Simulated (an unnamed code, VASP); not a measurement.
# GeF: VASP beside the unnamed code, part 2 of 2

Wanted: the spread between two codes on one cell, functional and k mesh. The cell is taken from a series of runs on this material, whose earlier steps may have relaxed, scaled, displaced or heated it; both programs get it as it stands. Other levels of theory on this material are compared in a session of their own.

VASP 6.6.1 and the unnamed code.

So far: Starting point; VASP: zone-centre phonons, PBE.

### 3. The unnamed code: zone-centre phonons, PBE

Level of this step: the unnamed code beside VASP: Kohn-Sham DFT, plane waves, PBE (unnamed code).

The unnamed code runs on its default PAW (the set named soft_2) files.

The same cell, functional, mesh and smearing now go to the unnamed code, which takes its cutoff from its data sets.

Input file input.yaml:

```yaml
crystal:
  lattice:
    - [4.2915154379, 0.0, 0.0]
    - [-2.1457577189, 3.7165613899, 0.0]
    - [0.0, 0.0, 32.5538818398]
  atoms:
    - { symbol: F, position: [0.0, 0.0, 0.2035543704] }
    - { symbol: F, position: [0.3333333333, 0.6666666667, 0.3302360417] }
    - { symbol: Ge, position: [0.0, 0.0, 0.2579729611] }
    - { symbol: Ge, position: [0.3333333333, 0.6666666667, 0.275817451] }
  periodic: [true, true, false]
kpoints:
  mp_grid: { grid: [9, 9, 1] }
hamiltonian:
  xc: pbe
scf:
  occupations: { method: methfessel_paxton, width: 0.15 }
output:
  eigenvalues: true
phonons:
  method: dfpt
```

Launch:

```bash
$ dft run input.yaml --threads 8 --pin off --max-ram 14336MiB --backend cpu --events-out ev --progress --plain --runs-dir out
```

Numbers of over 12 decimals in the logs are rounded to 6 here.

Output:

```text
Warning: crystal.symmetry: narrowed to the stabiliser of the run's FFT grids — unitary ops 12 → 6. A phonons.method: dfpt run fills in the rows of the dynamical matrix that it does not solve by its symmetry operations, which is exact only for operations that map its FFT grids onto themselves: filled in by any other, the frequencies could depend on the order in which like atoms are typed, or, by more than the grids' own error, on where the crystal sits among the grids' points. Excluded: 6 operations. The run can therefore solve more perturbations, solve them on more k-points, or both, and cost more. [rest of the remark cut]
Engine: dft, aarch64-unknown-linux-gnu
Pseudopotentials: kind: paw
Pseudopotential: F, paw, valence charge 7, recommended cutoff 420 eV (normal), F.paw
Pseudopotential: Ge, paw, valence charge 14, recommended cutoff 420 eV (normal), Ge.paw
Functional definition: PBE
  parameter kappa = 0.804
  parameter beta = 0.066725
  exchange = pbe_x(kappa = kappa, mu = beta*pi^2/3)
  correlation = pbe_c(beta = beta)
Crystal: 4 atoms, lattice volume = 519.224 Å³
Basis set: ecut = 420 eV, 10111 PW (Γ), exchange–correlation on 60×60×450 points (8 copies of the dense FFT grid, shifted against one another)
Bands: 26, of which v1, the nominal top of the filled ones, is band 21 counted from 1 (20 counted from 0)
Symmetry: 12 space group operations
k-points: 25 of 81 (irreducible under 2 space group operations, time reversal used)
Non-local potential: F, projectors of the file, l = 0: 2, l = 1: 2, l = 2: 1
Non-local potential: Ge, projectors of the file, l = 0: 2, l = 1: 2, l = 2: 3, l = 3: 1
PAW form: soft (Blöchl's): semilocal exchange-correlation on the pseudo side does not see the compensation charge
PAW one-centre angular grid: F, 110 points (default); XC on 64 Gauss nodes
PAW one-centre angular grid: Ge, 590 points (default); XC on 64 Gauss nodes
Initial density: superposition of atomic densities (neutral atoms: chi_scale 0, normalization atom), corrected by the library's trained network
Initial wavefunctions: pseudopotential atomic-orbital guess
Functional: x = pbe(κ = 0.804, μ = 0.219515), c = pbe(β = 0.066725)
SCF iter   1: F=—  HF=-10206.599313 eV  |F-HF|=—  |Δ(HF+E_count)|=         —  Δρ=1.54e-3  dr2=8.27e-3  ethr=1.77e-3  ⟨swp⟩=8.4  Hψ=3626  notcnv=0
preconditioner: auto → LDOS  [insulator: Δε(μ)=0.177 eV  Ē_g=20.544 eV  σ=0.150 eV  W_gap=0.63  n_scr=60 (ndim 8)  ℏωp=10.6 eV  f_vac=0.826  D(μ)=0.34/eV (n_scr^D=2)  ε∞_Penn≈1.3  β→1.0]
SCF iter   2: F=—  HF=-10206.602817 eV  |F-HF|=—  |Δ(HF+E_count)|=   3.50e-3  S|Δr|=    0.00e0  Δρ=8.29e-4  dr2=2.33e-3  ethr=1.97e-5  ⟨swp⟩=3.0  Hψ=1544  notcnv=0  defer=8
SCF iter   3: F=—  HF=-10206.602198 eV  |F-HF|=—  |Δ(HF+E_count)|=   6.18e-4  S|Δr|=    0.00e0  Δρ=4.69e-4  dr2=7.47e-4  ethr=5.54e-6  ⟨swp⟩=3.0  Hψ=1239  notcnv=0  defer=8
SCF iter   4: F=—  HF=-10206.601982 eV  |F-HF|=—  |Δ(HF+E_count)|=   2.16e-4  S|Δr|=    0.00e0  Δρ=6.31e-5  dr2=1.62e-5  ethr=1.78e-6  ⟨swp⟩=3.9  Hψ=1477  notcnv=0  defer=8
SCF iter   5: F=—  HF=-10206.601985 eV  |F-HF|=—  |Δ(HF+E_count)|=   2.46e-6  S|Δr|=    0.00e0  Δρ=3.62e-5  dr2=4.41e-6  ethr=3.87e-8  ⟨swp⟩=2.6  Hψ=1195  notcnv=0  defer=8
SCF iter   6: F=—  HF=-10206.601982 eV  |F-HF|=—  |Δ(HF+E_count)|=   2.76e-6  S|Δr|=    0.00e0  Δρ=3.52e-6  dr2=5.45e-8  ethr=1.05e-8  ⟨swp⟩=3.6  Hψ=1384  notcnv=0  defer=8
SCF iter   7: F=—  HF=-10206.601817 eV  |F-HF|=—  |Δ(HF+E_count)|=   1.64e-4  S|Δr|=    0.00e0  Δρ=8.14e-7  dr2=1.96e-9  ethr=1.30e-10  ⟨swp⟩=3.0  Hψ=1317  notcnv=0  defer=8
SCF iter   8: F=—  HF=-10206.601818 eV  |F-HF|=—  |Δ(HF+E_count)|=   9.21e-8  S|Δr|=    0.00e0  Δρ=1.14e-7  dr2=5.21e-11  ethr=4.66e-12  ⟨swp⟩=3.2  Hψ=1198  notcnv=0  defer=8
SCF iter   9: F=-10206.601818 eV  HF=-10206.601818 eV  |F-HF|=1.11e-10  |Δ(HF+E_count)|=  2.40e-10  S|Δr|=    0.00e0  Δρ=3.06e-8  dr2=2.88e-12  ethr=1.00e-12  ⟨swp⟩=17.9  Hψ=4593  notcnv=0
SCF 1 converged in 9 iterations: F = -10206.601818 eV  dr2 = 2.88e-12
  greatest PAW one-centre occupation: 0.998 electrons in one spin orbital (limit 2), on the Ge atom at site 3 (counted from 0), in its partial waves of l = 2
DFPT response loops at Γ: preconditioner auto → none (partly filled bands, converged f_vac=0.826); β = 0.50; Broyden in place of MSR1
SCF converged after 9 iterations
Stability not checked: this state was not tested for a lower state beside it, because cold or Methfessel-Paxton smearing, or corrected tetrahedra, fill the levels in a way that the test cannot read (fill_not_monotonic; see scf.lower_state_search)
Free energy (F): -10206.601818 eV
Harris-Foulkes:  -10206.601818 eV  (|F-HF|=1.11e-10)
Internal energy: -10206.602293 eV  (E = F + TS)
E sigma→0 (E₀):  -10206.601936 eV
Entropy (-TS):   0.000475 eV (0.119 meV/atom)
Fermi energy:    -7.076368 eV
Step filling:    the computed levels leave a gap of 0.0000 eV = 0.0 smearing widths at the electron count; against every level under it full and every level over it empty, smearing changes F+E_penalty+E_count by -0.496 meV and its σ→0 estimate by -0.615 meV
--- Per-component energies (eV) ---
  E_band       = -959.882346
  E_kinetic    = 631.153114
  E_local      = -73767.387580  (includes V_loc(G=0)·N_el)
  E_nonlocal   = 983.714216
  E_hartree    = 36139.536528
  E_xc         = -308.096568
  E_vxc        = -330.120652  (∫ρ·V_xc dr)
  E_paw        = -4439.972465  (= ΣΔE_a)
  E_vpaw       = -756.319189  (= ΣTr[D̂ρ^β])
  E_aug_tail   = 0.004797  (compensation charges beyond the density's cutoff)
  E_ewald      = 30554.445664
  E_smearing   = 0.000475  (= −TS)
  E_closure    = 0.000000  (closes the sum)
  Σ components = -10206.601818   (vs F -10206.601818, Δ=0.00e0)
--- Band table (eV; the first three rows and the last of 25) ---
  k-point 0: bands = [... 17 lower, -10.8780, -10.8780, -7.2986, -7.0575, -7.0575, -5.0110, -3.1118, -3.1118, ... 1 higher]
  k-point 1: bands = [... 17 lower, -10.8780, -10.8648, -8.4838, -7.2356, -5.9406, -4.8366, -3.1261, -2.6838, ... 1 higher]
  k-point 2: bands = [... 17 lower, -10.8805, -10.8328, -9.4820, -7.5879, -5.3552, -4.5198, -2.4064, -1.6099, ... 1 higher]
  k-point 24: bands = [... 17 lower, -10.9336, -10.7215, -10.2033, -8.5719, -3.8863, -3.3772, -2.4011, -1.2127, ... 1 higher]
--- Phonons (Γ-DFPT): 8 representative perturbations + reference, on 25 of 81 k-points (Σ response iterations 43) ---
  ASR residual: 2.420e-4 → 0.000e0 eV/Å²; symmetrization residual: 6.720e-6 eV/Å²
  The last average, over the group as it would stand without the narrowing to the FFT grids, took up to 1.391e-5 eV/Å² of the zone centre's force constants
  ASR residual per site (eV/Å²): 7.60e-5 1.21e-4 8.85e-6 2.42e-4
  Γ frequencies (cm⁻¹): 0.00 0.00 0.00 82.02 82.02 114.93 114.93 168.77 249.41 249.41 648.60 666.89
  non-analytic LO–TO correction: not included (Born effective charges unavailable; polar crystals: no LO–TO splitting at Γ)
```

Elapsed: 61 s, on 8 threads of Arm Neoverse V1, shared host; peak memory 2 GiB.

### 4. Comparison

Known differences besides the potentials themselves: the unnamed code cuts the interaction across the vacuum, VASP repeats the sheet with a dipole correction (LDIPOL); the cutoff is 420 eV in the unnamed code and 600 eV in VASP. Total energies have different zeros and are not compared.

Both answers:

```tsv
quantity	unnamed code	VASP	difference
frequency 1 of the sorted lists (cm⁻¹)	0.0	-117.8	+117.8
```

That frequency is where the two lists differ most. Here are all the zone-centre modes by rising frequency (cm⁻¹; imaginary ones negative). Three are rigid translations and should lie at zero:

```tsv
program	modes
unnamed code	0.0, 0.0, 0.0, 82.0, 82.0, 114.9, 114.9, 168.8, 249.4, 249.4, 648.6, 666.9
VASP	-117.8, -4.5, -4.5, 74.7, 74.7, 108.7, 108.7, 167.6, 250.0, 250.0, 646.7, 718.5
```

Not compared: the zone-centre modes one by one (VASP has an acoustic mode far from zero). Where the cell holds vacuum, a pressure given here is an average over it and none of the material.

### 5. Outcome

```
difference in frequency 1 of the sorted lists (zone-centre phonons, PBE) : 118 cm⁻¹
```

In words: The difference in frequency 1 of the sorted lists is 118 cm⁻¹ (zone-centre phonons, PBE). What causes the difference of the zone-centre phonons, PBE pair stays open here. 3 further pairs of this series are not shown here. Such differences can come from data sets, numerical settings and the points named under the comparisons, not from the functional's error against experiment.

### Rerun: the dipole correction in a response run

The run discussed here is shown in an earlier part, not in this one.

The input of VASP's phonon run of GeF at PBE combines linear response (IBRION = 8) with the dipole correction (LDIPOL). VASP doesn't warn of that, but in this version the combination can spoil the modes that move atoms along the normal. The modes show it: a free slab can be moved in any direction at no cost, so three of them must be zero, yet only two lie within 10 cm⁻¹ of zero.

The rerun leaves the dipole correction out. Changes to INCAR:

```diff
-LDIPOL = .TRUE.
-IDIPOL = 3
-DIPOL = 0.5 0.5 0.267
-LVHAR = .TRUE.
```

VASP rounds the bands to 28 for these ranks. The runs of the test:

| run | LDIPOL |
| --- | --- |
| first run | on |
| rerun | off |
| finite displacements | on |

The modes in cm⁻¹, with imaginary ones negative and each column sorted, so that a row need not be the same vibration throughout:

| no. | first run | rerun | finite displacements | unnamed code, unchanged |
| --- | --- | --- | --- | --- |
| 1 | -117.8 | -4.5 | -2.8 | 0.0 |
| 2 | -4.5 | -4.5 | -2.8 | 0.0 |
| 3 | -4.5 | -0.1 | -0.1 | 0.0 |
| 4 | 74.7 | 74.7 | 76.5 | 82.0 |
| 5 | 74.7 | 74.7 | 76.5 | 82.0 |
| 6 | 108.7 | 108.7 | 111.7 | 114.9 |
| 7 | 108.7 | 108.7 | 111.7 | 114.9 |
| 8 | 167.6 | 168.1 | 168.5 | 168.8 |
| 9 | 250.0 | 250.0 | 251.0 | 249.4 |
| 10 | 250.0 | 250.0 | 251.0 | 249.4 |
| 11 | 646.7 | 646.8 | 647.3 | 648.6 |
| 12 | 718.5 | 666.8 | 665.6 | 666.9 |

Finite displacements (IBRION = 6) are an independent check, and do work with the dipole correction. Row by row, the rerun and that check differ by at most 3.0 cm⁻¹. The first run was on 2 MPI ranks of Intel Xeon Platinum 8259CL at 2.50GHz (Skylake/Cascade Lake), shared host. The new runs used another build of VASP 6.6.1, on 8 MPI ranks of AMD EPYC (Zen 3) in a virtual machine, shared host.

Row by row, the first run and the rerun differ most at no. 1 (-117.8 against -4.5 cm⁻¹) and no. 12 (718.5 against 666.8 cm⁻¹). Row by row, the rerun and the unnamed code differ most at no. 4 (74.7 against 82.0 cm⁻¹), no. 5 (74.7 against 82.0 cm⁻¹) and no. 6 (108.7 against 114.9 cm⁻¹). These values supersede the first ones. Other numbers and conclusions above still rest on the first settings, and may be off too.

[Lines on the potential files, build, host, timing and source positions are cut from VASP's logs without a mark.]

[Logs are printed without paths, hosts, clocks, repeated set-up lines and the standing remarks that a program may print on its own settings, such as how far it seeks lower states.]

[Hosts, paths, dates, database ids (printed as entryN), source tags and the programs' standing remarks are cut or masked in the printed files.]

[VASP runs that did not converge can be left out without a line of their own.]
